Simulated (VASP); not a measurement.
# GW on CaSe: a test of the settings

Aim: test the GW correction to the gap of CaSe. The starting structure is a computed structure from the Materials Project. Cell and atoms stay as given.

Calculated with VASP 6.6.1; GW on LDA orbitals, with plane waves and PAW data sets made for GW.

### Step 1. Set-up

Symmetry: Fm-3m, No. 225, cubic system. The conventional cell has a = 5.940 Å, b = 5.940 Å, c = 5.940 Å, α = 90.00°, β = 90.00°, γ = 90.00°. Nearest to Se lie 6 Ca at 2.97 Å. Nearest to Ca lie 6 Se at 2.97 Å. Farther neighbours and most contacts between anions are not listed.

### Step 2. G0W0 (response cutoff 100 eV, 4×4×4 mesh)

It reads the orbitals and their derivatives (WAVECAR and WAVEDER) of a run with the empty bands, which follows a ground-state run; neither is shown.

Input file INCAR:

```
SYSTEM = CaSe
PREC = Accurate
ENCUT = 300
ISMEAR = 0
SIGMA = 0.01
LREAL = .FALSE.
GGA = CA
NBANDS = 120
ALGO = EVGW0
NELMGW = 1
ENCUTGW = 100
NOMEGA = 40
PRECFOCK = Fast
NBANDSGW = 16
LWAVE = .FALSE.
LCHARG = .FALSE.
```

Input file POSCAR:

```
CaSe
1.0
    0.0000000000      2.9702381052      2.9702381052
    2.9702381052      0.0000000000      2.9702381052
    2.9702381052      2.9702381052      0.0000000000
Se Ca
1 1
Direct
    0.5000000000      0.5000000000      0.5000000000
    0.0000000000      0.0000000000      0.0000000000
```

Input file KPOINTS:

```
Automatic mesh
0
Gamma
4 4 4
0 0 0
```

PAW data sets: Se_GW and Ca_sv_GW (LDA family, release 64).

Run with:

```console
mpirun -np 4 vasp_std
```

The log of the run:

```text
[banner, memory and clock lines left out]
running    4 mpi-ranks, on    1 nodes
 distrk:  each k-point on    4 cores,    1 groups
 distr:  one band on    1 cores,    4 groups

 POSCAR found type information on POSCAR SeCa
 POSCAR found :  2 types and       2 ions
|                                                                             |
|           W    W    AA    RRRRR   N    N  II  N    N   GGGG   !!!           |
|           W    W   A  A   R    R  NN   N  II  NN   N  G    G  !!!           |
|           W    W  A    A  R    R  N N  N  II  N N  N  G       !!!           |
|           W WW W  AAAAAA  RRRRR   N  N N  II  N  N N  G  GGG   !            |
|           WW  WW  A    A  R   R   N   NN  II  N   NN  G    G                |
|           W    W  A    A  R    R  N    N  II  N    N   GGGG   !!!           |
|                                                                             |
|     The default for ENCUTGWSOFT is different in this version of VASP.       |
|     please manually set ENCUTGWSOFT =100 in the INCAR file.                 |
|                                                                             |

 LDA part: xc-table for (Slater(with rela. corr.)+CA(PZ))
 , standard interpolation
 found WAVECAR, reading the header
 POSCAR, INCAR and KPOINTS ok, starting setup
 FFT: planning ... GRIDC
 FFT: planning ... GRID_SOFT
 FFT: planning ... GRID
 reading WAVECAR
 the WAVECAR file was read successfully
 initial charge from wavefunction
 available memory per node:     64.78 GB, setting MAXMEM to     66334

 The Fermi energy was updated, please check that it is located mid-gap
 values below the HOMO (VB) or above the LUMO (CB) will cause erroneous energies
 E-fermi :   4.3824

 calculate exact exchange contribution
 the WAVEDER file was read successfully
energies w=
    0.000    0.000    0.785    0.000    1.566    0.000    2.338    0.000
    3.097    0.000    3.841    0.000    4.569    0.000    5.280    0.000
    5.976    0.000    6.657    0.000    7.327    0.000    7.987    0.000
    8.642    0.000    9.293    0.000    9.946    0.000   10.605    0.000
   11.274    0.000   11.958    0.000   12.663    0.000   13.396    0.000
   14.164    0.000   14.976    0.000   15.844    0.000   16.781    0.000
   17.802    0.000   18.930    0.000   20.190    0.000   21.618    0.000
   23.261    0.000   25.184    0.000   27.478    0.000   30.275    0.000
   33.777    0.000   38.299    0.000   44.377    0.000   52.978    0.000
   66.068    0.000   88.323    0.000  134.286    0.000  283.431    0.000
 responsefunction array rank=     128
 LDA part: xc-table for (Slater(with rela. corr.)+CA(PZ))
 , standard interpolation

 min. memory requirement per mpi rank     90.8 MB, per node    363.1 MB

 allocating  10 responsefunctions rank=   128
 shmem allocating  40 responsefunctions rank=   128
 response function shared by NCSHMEM nodes    1
 Doing           10  frequencies on each core in blocks of           40
NQ=   1    0.0000    0.0000    0.0000,
|.........|.........|.........|.........|.........|.........|.........|.........
 performed        145000 updates of chi_q(r,r)
[... 26 lines left out ...]
|.........|.........|.........|.........|.........|.........|.........|.........
 performed       2008000 updates of chi_q(r,r)
 total number of BLAS operations        228.17 Gflops
 resolving degeneracies of screened two electron integrals

 calculate QP shifts <psi_nk| G(iteration)W_0 |psi_nk>: iteration 1
 entering main loop
```

It took 9.2 s on 4 MPI ranks of Intel Xeon 6975P-C (Granite Rapids), shared host; peak memory 0.59 GiB; 34 s of CPU time.

Lines that name or quote the potential files are left out of all logs, and their timing lines are given in words.

OUTCAR, selected parts (step 2):

```text
ion  position               nearest neighbor table
   1  0.500  0.500  0.500-   2 2.97   2 2.97   2 2.97   2 2.97   2 2.97   2 2.97
   2  0.000  0.000  0.000-   1 2.97   1 2.97   1 2.97   1 2.97   1 2.97   1 2.97

  LATTYP: Found a face centered cubic cell.
 ALAT       =     5.9404762104

 Subroutine GETGRP returns: Found 48 space group operations
 (whereof 48 operations were pure point group operations)

The static configuration has the point symmetry O_h .

 Found      8 irreducible k-points:

   k-points           NKPTS =      8   k-points in BZ     NKDIM =     64   number of bands    NBANDS=    120

   dimension x,y,z NGX =    24 NGY =   24 NGZ =   24
   dimension x,y,z NGXF=    48 NGYF=   48 NGZF=   48

   ENCUT  =  300.0 eV  22.05 Ry    4.70 a.u.   5.93  5.93  5.93*2*pi/ulx,y,z

   NELECT =      16.0000    total number of electrons

  energy-cutoff  :      300.00
  volume of cell :       52.41
      direct lattice vectors                 reciprocal lattice vectors
     0.000000000  2.970238105  2.970238105    -0.168336673  0.168336673  0.168336673
     2.970238105  0.000000000  2.970238105     0.168336673 -0.168336673  0.168336673
     2.970238105  2.970238105  0.000000000     0.168336673  0.168336673 -0.168336673

 k-points in reciprocal lattice and weights: Automatic mesh
   0.00000000  0.00000000  0.00000000       0.016
   0.25000000  0.00000000  0.00000000       0.125
   0.50000000  0.00000000  0.00000000       0.062
   0.25000000  0.25000000  0.00000000       0.094
   0.50000000  0.25000000  0.00000000       0.375
  -0.25000000  0.25000000  0.00000000       0.188
   0.50000000  0.50000000  0.00000000       0.047
  -0.25000000  0.50000000  0.25000000       0.094

 E-fermi :   4.3824

 QP shifts <psi_nk| G(iteration)W_0 |psi_nk>: iteration 1
 for sc-GW calculations column KS-energies equals QP-energies in previous step
 and V_xc(KS)=  KS-energies - (<T + V_ion + V_H > + <T+V_H+V_ion>^1  + <V_x>^1)
 k-point   1 :       0.0000    0.0000    0.0000
  band No.  KS-energies  QP-energies   sigma(KS)   V_xc(KS)     V^pw_x(r,r')   Z            occupation Imag(sigma)
    ...
      5      -8.3508      -9.0313     -13.6211     -12.6449     -19.7596       0.6971       2.0000       1.4822
      6       3.4379       2.8203     -13.0743     -12.2717     -14.6722       0.7695       2.0000       0.2057
      7       3.4379       2.8203     -13.0743     -12.2717     -14.6722       0.7695       2.0000       0.2057
      8       3.4379       2.8203     -13.0743     -12.2717     -14.6722       0.7695       2.0000       0.2057
      9       6.4628       7.2653      -8.4610      -9.4705      -4.7635       0.7950       0.0000      -0.2046
     10       6.9784       8.5450     -10.0605     -12.0987      -5.6992       0.7686       0.0000      -0.2663
     11       6.9784       8.5450     -10.0605     -12.0987      -5.6992       0.7686       0.0000      -0.2663
     12       6.9784       8.5450     -10.0605     -12.0987      -5.6992       0.7686       0.0000      -0.2663
    ...

 k-point   2 :       0.2500    0.0000    0.0000
  band No.  KS-energies  QP-energies   sigma(KS)   V_xc(KS)     V^pw_x(r,r')   Z            occupation Imag(sigma)
    ...
      5      -8.0302      -8.6818     -13.8872     -12.9513     -19.8899       0.6962       2.0000       1.3972
      6       1.4088       0.7024     -11.9303     -10.9946     -13.8541       0.7550       2.0000       0.2761
      7       2.7347       2.1762     -12.7683     -12.0376     -14.4172       0.7643       2.0000       0.2225
      8       2.7347       2.1762     -12.7683     -12.0376     -14.4172       0.7643       2.0000       0.2225
      9       6.9713       8.1429      -9.1413     -10.6435      -5.0639       0.7799       0.0000      -0.2469
     10       7.6969       9.4328     -10.5985     -12.8828      -5.9738       0.7600       0.0000      -0.2988
     11       7.6969       9.4328     -10.5985     -12.8828      -5.9738       0.7600       0.0000      -0.2988
     12       8.9197      10.1107     -10.1208     -11.6782      -5.8563       0.7647       0.0000      -0.2995
    ...

 k-point   3 :       0.5000    0.0000    0.0000
  band No.  KS-energies  QP-energies   sigma(KS)   V_xc(KS)     V^pw_x(r,r')   Z            occupation Imag(sigma)
    ...
      5      -7.6715      -8.2926     -14.2033     -13.3205     -20.0549       0.7035       2.0000       1.3039
      6       0.1417      -0.6882     -11.5644     -10.4496     -13.9974       0.7444       2.0000       0.3806
      7       2.2395       1.6715     -12.6480     -11.8977     -14.4459       0.7571       2.0000       0.2459
      8       2.2395       1.6715     -12.6480     -11.8977     -14.4459       0.7571       2.0000       0.2459
      9       7.7689       8.3671      -7.8835      -8.6389      -4.1747       0.7919       0.0000      -0.2346
     10       8.7106      10.6538     -11.4451     -14.0705      -6.3717       0.7401       0.0000      -0.3706
     11       8.7396      10.8809     -11.7832     -14.6918      -6.5614       0.7362       0.0000      -0.3798
     12       8.7396      10.8809     -11.7832     -14.6918      -6.5614       0.7362       0.0000      -0.3798
    ...

 k-point   4 :       0.2500    0.2500    0.0000
  band No.  KS-energies  QP-energies   sigma(KS)   V_xc(KS)     V^pw_x(r,r')   Z            occupation Imag(sigma)
    ...
      5      -7.9974      -8.6365     -13.8786     -12.9608     -19.8806       0.6963       2.0000       1.3934
      6       1.3091       0.6032     -12.0652     -11.1272     -14.1049       0.7524       2.0000       0.2907
      7       2.8221       2.1706     -12.7596     -11.9092     -14.4552       0.7660       2.0000       0.2202
      8       2.8221       2.1706     -12.7596     -11.9092     -14.4552       0.7660       2.0000       0.2202
      9       6.0125       7.2534      -9.1796     -10.7662      -5.1956       0.7821       0.0000      -0.2320
     10       7.6643       8.9531      -9.8687     -11.5263      -5.7739       0.7775       0.0000      -0.2396
     11       7.9269       9.8613     -11.6481     -14.1856      -7.2642       0.7623       0.0000      -0.2600
     12       8.5740      10.5392     -11.4589     -14.1075      -6.5014       0.7420       0.0000      -0.3515
    ...

[... 4 further parts left out ...]
```

G0W0 (response cutoff 100 eV, 4×4×4 mesh): the quasiparticle gap on this mesh is 3.592 eV, +1.703 eV from the LDA gap on the same points, with 120 bands.

### Step 3. G0W0 (response cutoff 160 eV, 4×4×4 mesh)

It reads the orbitals and their derivatives (WAVECAR and WAVEDER) of a run with the empty bands, which follows a ground-state run; neither is shown.

Changes to INCAR since step 2:

```diff
@@ -7,6 +7,6 @@
 GGA = CA
-NBANDS = 120
+NBANDS = 244
 ALGO = EVGW0
 NELMGW = 1
-ENCUTGW = 100
+ENCUTGW = 160
 NOMEGA = 40
```

POSCAR is that of step 2.

KPOINTS is that of step 2.

Run with:

```console
mpirun -np 4 vasp_std
```

The log of the run:

```text
[banner, memory and clock lines left out]
running    4 mpi-ranks, on    1 nodes
[...]
|                                                                             |
|           W    W    AA    RRRRR   N    N  II  N    N   GGGG   !!!           |
|           W    W   A  A   R    R  NN   N  II  NN   N  G    G  !!!           |
|           W    W  A    A  R    R  N N  N  II  N N  N  G       !!!           |
|           W WW W  AAAAAA  RRRRR   N  N N  II  N  N N  G  GGG   !            |
|           WW  WW  A    A  R   R   N   NN  II  N   NN  G    G                |
|           W    W  A    A  R    R  N    N  II  N    N   GGGG   !!!           |
|                                                                             |
|     The default for ENCUTGWSOFT is different in this version of VASP.       |
|     please manually set ENCUTGWSOFT =160 in the INCAR file.                 |
|                                                                             |

 LDA part: xc-table for (Slater(with rela. corr.)+CA(PZ))
[...]
total number of BLAS operations        650.28 Gflops
NQ=   4    0.2500    0.2500    0.0000,
|.........|.........|.........|.........|.........|.........|.........|.........
[... 15 lines left out ...]
|.........|.........|.........|.........|.........|.........|.........|.........
 performed       4156000 updates of chi_q(r,r)
 total number of BLAS operations       1963.96 Gflops
 resolving degeneracies of screened two electron integrals

 calculate QP shifts <psi_nk| G(iteration)W_0 |psi_nk>: iteration 1
 entering main loop
[key lines of the parts left out:]
E-fermi :   4.3824
```

Run time: 27 s. Hardware: 4 MPI ranks; peak memory 0.89 GiB; 1.7 min of CPU time.

From OUTCAR (step 3):

```text
 QP shifts <psi_nk| G(iteration)W_0 |psi_nk>: iteration 1
 for sc-GW calculations column KS-energies equals QP-energies in previous step
 and V_xc(KS)=  KS-energies - (<T + V_ion + V_H > + <T+V_H+V_ion>^1  + <V_x>^1)
 k-point   1 :       0.0000    0.0000    0.0000
  band No.  KS-energies  QP-energies   sigma(KS)   V_xc(KS)     V^pw_x(r,r')   Z            occupation Imag(sigma)
    ...
      5      -8.3508      -9.2276     -13.9043     -12.6449     -19.7596       0.6963       2.0000       1.4713
      6       3.4379       2.6055     -13.3556     -12.2717     -14.6722       0.7679       2.0000       0.2119
      7       3.4379       2.6055     -13.3556     -12.2717     -14.6722       0.7679       2.0000       0.2119
      8       3.4379       2.6055     -13.3556     -12.2717     -14.6722       0.7679       2.0000       0.2119
      9       6.4628       7.1637      -8.5878      -9.4705      -4.7635       0.7941       0.0000      -0.1963
     10       6.9784       8.4451     -10.1889     -12.0987      -5.6992       0.7680       0.0000      -0.2639
     11       6.9784       8.4451     -10.1889     -12.0987      -5.6992       0.7680       0.0000      -0.2639
     12       6.9784       8.4451     -10.1889     -12.0987      -5.6992       0.7680       0.0000      -0.2639
    ...

[... 1 part as in an earlier step ...]

[... 2 further parts left out ...]
[key lines of the parts left out:]
E-fermi :   4.3824
```

G0W0 (response cutoff 160 eV, 4×4×4 mesh): the quasiparticle gap on this mesh is 3.731 eV, +1.842 eV from the LDA gap on the same points, with 244 bands.

### Step 4. G0W0 (response cutoff 240 eV, 4×4×4 mesh)

It reads the orbitals and their derivatives (WAVECAR and WAVEDER) of a run with the empty bands, which follows a ground-state run; neither is shown.

Changes to INCAR since step 3:

```diff
@@ -7,6 +7,6 @@
 GGA = CA
-NBANDS = 244
+NBANDS = 444
 ALGO = EVGW0
 NELMGW = 1
-ENCUTGW = 160
+ENCUTGW = 240
 NOMEGA = 40
```

POSCAR is that of step 3.

KPOINTS is that of step 3.

Run with:

```console
mpirun -np 4 vasp_std
```

The log of the run:

```text
[banner, memory and clock lines left out]
running    4 mpi-ranks, on    1 nodes
[...]
|                                                                             |
|           W    W    AA    RRRRR   N    N  II  N    N   GGGG   !!!           |
|           W    W   A  A   R    R  NN   N  II  NN   N  G    G  !!!           |
|           W    W  A    A  R    R  N N  N  II  N N  N  G       !!!           |
|           W WW W  AAAAAA  RRRRR   N  N N  II  N  N N  G  GGG   !            |
|           WW  WW  A    A  R   R   N   NN  II  N   NN  G    G                |
|           W    W  A    A  R    R  N    N  II  N    N   GGGG   !!!           |
|                                                                             |
|     The default for ENCUTGWSOFT is different in this version of VASP.       |
|     please manually set ENCUTGWSOFT =240 in the INCAR file.                 |
|                                                                             |

 LDA part: xc-table for (Slater(with rela. corr.)+CA(PZ))
[...]
total number of BLAS operations       3909.48 Gflops
NQ=   4    0.2500    0.2500    0.0000,
|.........|.........|.........|.........|.........|.........|.........|.........
 performed       3418000 updates of chi_q(r,r)
 total number of BLAS operations       5526.66 Gflops
NQ=   5    0.5000    0.2500    0.0000,
|.........|.........|.........|.........|.........|.........|.........|.........
 performed       4716000 updates of chi_q(r,r)
 total number of BLAS operations       7602.98 Gflops
NQ=   6   -0.2500    0.2500    0.0000,
|.........|.........|.........|.........|.........|.........|.........|.........
 performed       5872000 updates of chi_q(r,r)
 total number of BLAS operations       9354.24 Gflops
NQ=   7    0.5000    0.5000    0.0000,
|.........|.........|.........|.........|.........|.........|.........|.........
 performed       6631000 updates of chi_q(r,r)
 total number of BLAS operations      10551.32 Gflops
NQ=   8   -0.2500    0.5000    0.2500,
|.........|.........|.........|.........|.........|.........|.........|.........
 performed       7617000 updates of chi_q(r,r)
 total number of BLAS operations      12106.90 Gflops
 resolving degeneracies of screened two electron integrals

 calculate QP shifts <psi_nk| G(iteration)W_0 |psi_nk>: iteration 1
 entering main loop
[key lines of the parts left out:]
E-fermi :   4.3824
```

Elapsed: 77 s, on 4 MPI ranks; peak memory 1.5 GiB.

Parts of OUTCAR (step 4):

```text
 QP shifts <psi_nk| G(iteration)W_0 |psi_nk>: iteration 1
 for sc-GW calculations column KS-energies equals QP-energies in previous step
 and V_xc(KS)=  KS-energies - (<T + V_ion + V_H > + <T+V_H+V_ion>^1  + <V_x>^1)
 k-point   1 :       0.0000    0.0000    0.0000
  band No.  KS-energies  QP-energies   sigma(KS)   V_xc(KS)     V^pw_x(r,r')   Z            occupation Imag(sigma)
    ...
      5      -8.3508      -9.3382     -14.0635     -12.6449     -19.7596       0.6961       2.0000       1.4108
      6       3.4379       2.5039     -13.4886     -12.2717     -14.6722       0.7675       2.0000       0.1650
      7       3.4379       2.5039     -13.4886     -12.2717     -14.6722       0.7675       2.0000       0.1650
      8       3.4379       2.5039     -13.4886     -12.2717     -14.6722       0.7675       2.0000       0.1650
      9       6.4628       7.0990      -8.6691      -9.4705      -4.7635       0.7938       0.0000      -0.2302
     10       6.9784       8.4013     -10.2455     -12.0987      -5.6992       0.7678       0.0000      -0.2967
     11       6.9784       8.4013     -10.2455     -12.0987      -5.6992       0.7678       0.0000      -0.2967
     12       6.9784       8.4013     -10.2455     -12.0987      -5.6992       0.7678       0.0000      -0.2967
    ...

[... 1 part as in an earlier step ...]

[... 2 further parts left out ...]
[key lines of the parts left out:]
E-fermi :   4.3824
```

G0W0 (response cutoff 240 eV, 4×4×4 mesh): the quasiparticle gap on this mesh is 3.801 eV, +1.912 eV from the LDA gap on the same points, with 444 bands.

### A fault in the set-up: too few frequencies

VASP gave no warning about it, but the frequency grid of the run of step 4 is coarse. The input set NOMEGA = 40 and nothing else about the grid, which reaches 296 eV with a spacing of 0.66 eV near 10 eV. A coarse grid also brings a wide broadening, because the default CSHIFT goes as OMEGAMAX/NOMEGA, and that shifts the quasiparticle levels.

The cure is more frequencies, with the end of the grid's dense part (OMEGAMAX) set by hand. CSHIFT is fixed as well, or the broadening would change with every grid. After a fresh ground state and empty bands, the GW step runs with these changes:

```diff
-NOMEGA = 40
+NOMEGA = 384
+MAXMEM = 1400
+OMEGAMAX = 30
+CSHIFT = 0.2
```

MAXMEM only caps each rank's memory. Started by `mpirun -np 12 vasp_std`, it gives these band edges in OUTCAR:

```text
 k-point   1 :       0.0000    0.0000    0.0000
  band No.  KS-energies  QP-energies   sigma(KS)   V_xc(KS)     V^pw_x(r,r')   Z            occupation Imag(sigma)
    ...
      8       3.4379       2.5590     -13.4250     -12.2717     -14.6722       0.7621       2.0000       0.0176
    ...
 k-point   7 :       0.5000    0.5000    0.0000
  band No.  KS-energies  QP-energies   sigma(KS)   V_xc(KS)     V^pw_x(r,r')   Z            occupation Imag(sigma)
    ...
      9       5.3270       6.2387      -9.0234     -10.1863      -5.0652       0.7841       0.0000      -0.0485
```

One finer run alone wouldn't show convergence, so it is part of a series:

| run | NOMEGA | OMEGAMAX (eV) | CSHIFT (eV) | spacing near 10 eV (eV) | gap (eV) | wall time |
| --- | --- | --- | --- | --- | --- | --- |
| first run | 40 | default | default | 0.66 | 3.801 | 77 s |
| the same again | 40 | default | default | 0.66 | 3.801 | 1.7 min |
| test | 192 | 30 | 0.4 | 0.30 | 3.696 | 3 min |
| test | 192 | 30 | 0.2 | 0.30 | 3.682 | 2.9 min |
| rerun | 384 | 30 | 0.2 | 0.15 | 3.680 | 5.2 min |

Doubling the grid from 192 to 384 points moves the gap by 3 meV. Halving the broadening from 0.4 to 0.2 eV moves it by 13 meV. The rerun is thus converged in the frequency integration to about 0.02 eV. Differences are taken before rounding. The first run was on 4 MPI ranks of Intel Xeon 6975P-C (Granite Rapids), shared host. The new runs used another build of VASP 6.6.1, on 12 MPI ranks of AMD EPYC (Zen 4) in a virtual machine, shared host.

Each of these GW runs was repeated in this way:

| run | first gap (eV) | rerun (eV) | change (eV) | direct gap (eV) | NOMEGA | last doubling (eV) | wall time, on various hosts |
| --- | --- | --- | --- | --- | --- | --- | --- |
| G0W0 on LDA, 120 bands, ENCUTGW 100 eV (step 2) | 3.592 | 3.479 | -0.113 | 4.445 → 4.334 | 40 → 384 | -0.002 | 9.2 s (4 ranks) → 30 s (4 ranks) |
| G0W0 on LDA, 244 bands, ENCUTGW 160 eV (step 3) | 3.731 | 3.614 | -0.117 | 4.558 → 4.442 | 40 → 384 | -0.002 | 27 s (4 ranks) → 69 s (8 ranks) |
| G0W0 on LDA, 444 bands, ENCUTGW 240 eV (step 4) | 3.801 | 3.680 | -0.122 | 4.595 → 4.476 | 40 → 384 | -0.003 | 77 s (4 ranks) → 5.2 min (12 ranks) |

The coarse grids put every gap too high, by 0.11 to 0.12 eV. The reruns' values replace them. Differences between these gaps change by up to 0.009 eV. Any other number above that rests on the quasiparticle levels is still that of the coarse grid. The reruns keep the bands, response cutoff and k mesh of the first, so they say nothing about convergence in those.

[end of part 1 of 2]

[Lines on the potential files, build, host, timing and source positions are cut from VASP's logs without a mark.]

[Logs are printed without paths, hosts, clocks, repeated set-up lines and the standing remarks that a program may print on its own settings, such as how far it seeks lower states.]

[Hosts, paths, dates, database ids (printed as entryN), source tags and the programs' standing remarks are cut or masked in the printed files.]
